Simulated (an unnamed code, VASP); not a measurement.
**Two plane-wave programs on Te**

The input INCAR:

```
SYSTEM = Te
ALGO     = Normal         ! electronic algorithm
EDIFF    = 1E-6           ! SCF threshold, eV
EDIFFG   = -0.015         ! ionic threshold
ENCUT    = 600            ! plane-wave cutoff, eV
GGA      = PE             ! functional
IBRION   = 2              ! ionic algorithm
ISIF     = 3              ! what is computed and relaxed
ISMEAR   = 0              ! smearing method
LASPH    = .True.         ! aspherical terms in the spheres
LCHARG   = .False.        ! write CHGCAR
LREAL    = .False.        ! projectors in reciprocal space
LWAVE    = .False.        ! write WAVECAR
NELM     = 80             ! most SCF steps
NSW      = 80             ! ionic steps
PREC     = Accurate       ! precision mode
SIGMA    = 0.1            ! smearing width, eV
```

Contents of KPOINTS:

```
k-points
0
Gamma
  6 6 6
  0 0 0
```

POSCAR

```
Te
1.0
    0.0000000000      5.2536017405     -3.6488806776
    4.5497525686     -2.6268008703     -3.6488806776
   -4.5497525686     -2.6268008703     -3.6488806776
Te
8
Direct
    0.2500000000      0.2500000000      0.2500000000
    0.7500000000      0.2500000000      0.2500000000
    0.2500000000      0.7500000000      0.2500000000
    0.7500000000      0.7500000000      0.2500000000
    0.2500000000      0.2500000000      0.7500000000
    0.7500000000      0.2500000000      0.7500000000
    0.2500000000      0.7500000000      0.7500000000
    0.7500000000      0.7500000000      0.7500000000
```

Input for the unnamed code:

```yaml
crystal:
  lattice:
    - [0.0, 5.2536017405, -3.6488806776]
    - [4.5497525686, -2.6268008703, -3.6488806776]
    - [-4.5497525686, -2.6268008703, -3.6488806776]
  atoms:
    - { symbol: Te, position: [0.25, 0.25, 0.25] }
    - { symbol: Te, position: [0.75, 0.25, 0.25] }
    - { symbol: Te, position: [0.25, 0.75, 0.25] }
    - { symbol: Te, position: [0.75, 0.75, 0.25] }
    - { symbol: Te, position: [0.25, 0.25, 0.75] }
    - { symbol: Te, position: [0.75, 0.25, 0.75] }
    - { symbol: Te, position: [0.25, 0.75, 0.75] }
    - { symbol: Te, position: [0.75, 0.75, 0.75] }
basis:
  ecutwfc: 420
kpoints:
  mp_grid: { grid: [6, 6, 6] }
hamiltonian:
  xc: pbe
scf:
  occupations: { method: gaussian, width: 0.1 }
output:
  forces: true
  stress: true
  eigenvalues: true
relax:
  adjacent_minimum: "off"
  f_tol: 0.015
  max_steps: 60
  cell: { stress_tol: 0.15 }
```

Alike in both runs: task relaxation of cell and atoms; functional PBE; k mesh 6 × 6 × 6; occupations gaussian, width 0.1 eV; no spin polarisation.

|  | VASP | unnamed code |
| --- | --- | --- |
| version | VASP 6.6.1 | unnamed code |
| potentials or method | VASP PAW PBE potentials, release 64 (Te), cutoff 600 eV | scalar-relativistic, plane waves, PAW |
| valence electrons in the cell | 48 | 128 |

The unnamed code gave:

| Quantity | Value |
| --- | --- |
| gap on the k mesh at the Fermi level, each at its own relaxed structure (eV) | none |
| relaxed volume (Å³/atom) | 32.84 |
| relaxed cell length with the largest relative difference (Å) | 6.405 |

**Question.** What did VASP give for the same quantities?

**Answer.** gap on the k mesh at the Fermi level, each at its own relaxed structure (eV): none; relaxed volume (Å³/atom): 32.83; relaxed cell length with the largest relative difference (Å): 6.405.

A gap of «none» marks a metal or a gap that the smearing closes. VASP's potentials hold 48 valence electrons a cell and the unnamed code's 128, so a difference there can come from the potentials and not from the codes.

Spin-orbit coupling is off throughout. Noted on VASP's run: too few bands were computed for a metal, which may touch its energy and stress.

Cost of the runs:

- unnamed code: 152 s of wall time on 1 thread of an AMD EPYC 7R43 (Zen 3), started by `dft run input.yaml --threads 1 --pin off --max-ram 2560MiB --backend cpu --events-out ev --progress --plain --runs-dir out`.

Each run was timed once on a host shared with other jobs, which can slow it. The unnamed code's time covers its whole relaxation, of 4 steps. The unnamed code was a development build. These times show the scale of the cost.

Follow-up:

The output of the VASP run above holds a warning:

```
Your highest band is occupied at some k-points! Unless you are
performing a calculation for an insulator or semiconductor, without
unoccupied bands, you have included TOO FEW BANDS!! Please increase
the parameter NBANDS in file INCAR to ensure that the highest band
is unoccupied at all k-points. It is always recommended to include
a few unoccupied bands to accelerate the convergence of
molecular-dynamics runs (even for insulators or semiconductors),
since the presence of unoccupied bands improves wavefunction
prediction and helps to suppress 'band-crossings'.
```

With 29 bands the highest one wasn't always empty. A run without an empty band can't tell whether further states should be occupied, and if they should, its results are off.

So the calculation was run again with this line in the INCAR, all else as before:

```
NBANDS = 41
```

The warning no longer appears.

|  | first run | second run |
| --- | --- | --- |
| energy per atom, σ → 0 (eV) | -3.0903 | -3.0987 |
| relaxed volume per atom (Å³) | 32.83 | 32.80 |
| relaxed length of the first cell vector (Å) | 6.405 | 6.402 |

With the change the energy per atom falls by 0.0084 eV. As far as this setting goes, the second run's values are the better ones. The other settings and the input cell are as before, and weren't tested.

Both runs used VASP 6.6.1, the later one in a build with local bug fixes that don't change this comparison.
